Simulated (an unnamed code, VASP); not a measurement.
## Two plane-wave programs on Sb5Se

The input INCAR:

```
  PREC = Accurate
  ENCUT = 600
  EDIFF = 1E-6
  ISMEAR = 0
  SIGMA = 0.1
  LREAL = F
  LASPH = T
  NELM = 60
  ALGO = Normal
  ISIF = 3
  LWAVE = F
  LCHARG = F
  GGA = PE
  IBRION = 2
  NSW = 90
  EDIFFG = -0.04
```

Contents of KPOINTS:

```
Automatic mesh
0
Gamma
  4 4 4
```

File POSCAR:

```
Sb5Se
1.0
    0.0000000000      4.5364456200      4.5364456200
    4.5364456200      0.0000000000      4.5364456200
    4.5364456200      4.5364456200      0.0000000000
Sb Se
5 1
Direct
    0.2500000000      0.2500000000      0.2500000000
    0.1261565700      0.6246144800      0.6246144800
    0.6246144800      0.6246144800      0.6246144800
    0.6246144800      0.6246144800      0.1261565700
    0.6246144800      0.1261565700      0.6246144800
    0.0000000000      0.0000000000      0.0000000000
```

Input for the unnamed code:

```yaml
crystal:
  lattice:
    - [0.0, 4.53644562, 4.53644562]
    - [4.53644562, 0.0, 4.53644562]
    - [4.53644562, 4.53644562, 0.0]
  atoms:
    - { symbol: Sb, position: [0.25, 0.25, 0.25] }
    - { symbol: Sb, position: [0.12615657, 0.62461448, 0.62461448] }
    - { symbol: Sb, position: [0.62461448, 0.62461448, 0.62461448] }
    - { symbol: Sb, position: [0.62461448, 0.62461448, 0.12615657] }
    - { symbol: Sb, position: [0.62461448, 0.12615657, 0.62461448] }
    - { symbol: Se, position: [0.0, 0.0, 0.0] }
basis:
  ecutwfc: 420
kpoints:
  mp_grid: { grid: [4, 4, 4] }
hamiltonian:
  xc: pbe
scf:
  occupations: { method: gaussian, width: 0.1 }
  lower_state_search: "off"
output:
  forces: true
  stress: true
  eigenvalues: true
relax:
  adjacent_minimum: "off"
  f_tol: 0.04
  max_steps: 70
  cell: { stress_tol: 0.4 }
```

Change from the starting cell: species swapped into the Be5Pd type (F-43m, No. 216).

Alike in both runs: task relaxation of cell and atoms; functional PBE; k mesh 4 × 4 × 4; occupations gaussian, width 0.1 eV; no spin polarisation.

```csv
,VASP,unnamed code
version,VASP 6.6.1,unnamed code
potentials or method,"VASP PAW PBE potentials, release 64 (Sb, Se), cutoff 600 eV","scalar-relativistic, plane waves, PAW"
valence electrons in the cell,31,91
```

```tsv
	VASP	unnamed code	unnamed code less VASP
gap on the k mesh at the Fermi level, each at its own relaxed structure (eV)	none	none	-
relaxed volume (Å³/atom)	28.11	28.20	+0.088
relaxed length of the cell vector where the two differ most in proportion (Å)	6.202	6.208	+0.0065
```

A gap of «none» marks a metal or a gap that the smearing closes. VASP's potentials hold 31 valence electrons a cell and the unnamed code's 91, so a difference there can come from the potentials and not from the codes.

Spin-orbit coupling is off throughout. Noted on VASP's run: too few bands were computed for a metal, which may touch its energy and stress.

Time and hardware:

|  | unnamed code | VASP |
| --- | --- | --- |
| wall time | 20 s | not given |
| run on | 1 thread | 1 core |
| processor | Intel Xeon Platinum 8488C (Sapphire Rapids) | Intel Xeon 8259CL |
| launch command | `dft run input.yaml --threads 1 --pin off --max-ram 2560MiB --backend cpu --events-out ev --progress --plain --runs-dir out` | `mpirun -np 1 vasp_std > vasp.out` |

Each time is that of a single run on a host shared with other jobs, which can slow it. The unnamed code's time covers its whole relaxation, of 4 steps. The unnamed code was a development build. These times show the scale of the cost.

A closer look at the VASP input:

There is a warning in the output of the VASP run above:

```
Your highest band is occupied at some k-points! Unless you are
performing a calculation for an insulator or semiconductor, without
unoccupied bands, you have included TOO FEW BANDS!! Please increase
the parameter NBANDS in file INCAR to ensure that the highest band
is unoccupied at all k-points. It is always recommended to include
a few unoccupied bands to accelerate the convergence of
molecular-dynamics runs (even for insulators or semiconductors),
since the presence of unoccupied bands improves wavefunction
prediction and helps to suppress 'band-crossings'.
```

With 19 bands the highest one wasn't always empty. A run without an empty band can't tell whether further states should be occupied, and if they should, its results are off.

The run was repeated with this line in the INCAR, and nothing else changed:

```
NBANDS = 27
```

The warning no longer appears.

|  | first run | second run |
| --- | --- | --- |
| relaxed volume per atom (Å³) | 28.11 | 28.11 |
| relaxed length of the first cell vector (Å) | 6.202 | 6.202 |

Here the values hardly move, which could only be known by checking.

Both runs used VASP 6.6.1, the later one in a build with local bug fixes.
